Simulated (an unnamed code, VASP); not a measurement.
Two plane-wave programs on Zr

```
CELL_PARAMETERS angstrom
4.78002 0.00000 0.00000
0.00000 4.78002 0.00000
0.00000 0.00000 4.78002
ATOMIC_POSITIONS crystal
Zr 0.03000 0.03000 0.03000
Zr 0.47000 0.97000 0.53000
Zr 0.53000 0.47000 0.97000
Zr 0.97000 0.53000 0.47000
```

Alike in both runs: task relaxation of cell and atoms; functional PBE; k mesh 4 × 4 × 4; occupations gaussian, width 0.1 eV; no spin polarisation.

|  | VASP | unnamed code |
| --- | --- | --- |
| version | VASP 6.6.1 | unnamed code |
| potentials or method | VASP PAW PBE potentials, release 64 (Zr_sv), cutoff 600 eV | scalar-relativistic, plane waves, PAW |
| valence electrons in the cell | 48 | 48 |

|  | VASP | unnamed code | unnamed code less VASP |
| --- | --- | --- | --- |
| gap on the k mesh at the Fermi level, each at its own relaxed structure (eV) | none | none | - |
| relaxed volume (Å³/atom) | 23.19 | 23.17 | -0.017 |
| relaxed length of the cell vector where the two differ most in proportion (Å) | 4.527 | 4.526 | -0.0011 |

A gap of «none» marks a metal or a gap that the smearing closes.

Noted on VASP's run: the volume moved by over 15 %; too few bands were computed for a metal, which may touch its energy and stress.

Refining the calculation:

The output of the VASP run above holds a warning:

```
Your highest band is occupied at some k-points! Unless you are
performing a calculation for an insulator or semiconductor, without
unoccupied bands, you have included TOO FEW BANDS!! Please increase
the parameter NBANDS in file INCAR to ensure that the highest band
is unoccupied at all k-points. It is always recommended to include
a few unoccupied bands to accelerate the convergence of
molecular-dynamics runs (even for insulators or semiconductors),
since the presence of unoccupied bands improves wavefunction
prediction and helps to suppress 'band-crossings'.
```

With 28 bands the highest one wasn't always empty. A run without an empty band can't tell whether further states should be occupied, and if they should, its results are off.

So the calculation was run again with this line in the INCAR, and nothing else changed:

```
NBANDS = 40
```

The warning no longer appears.

|  | first run | second run |
| --- | --- | --- |
| relaxed volume per atom (Å³) | 23.19 | 23.19 |
| relaxed length of the first cell vector (Å) | 4.527 | 4.527 |

Here the values hardly move, which could only be known by checking.

Both runs used VASP 6.6.1, the later one in a build with local bug fixes.
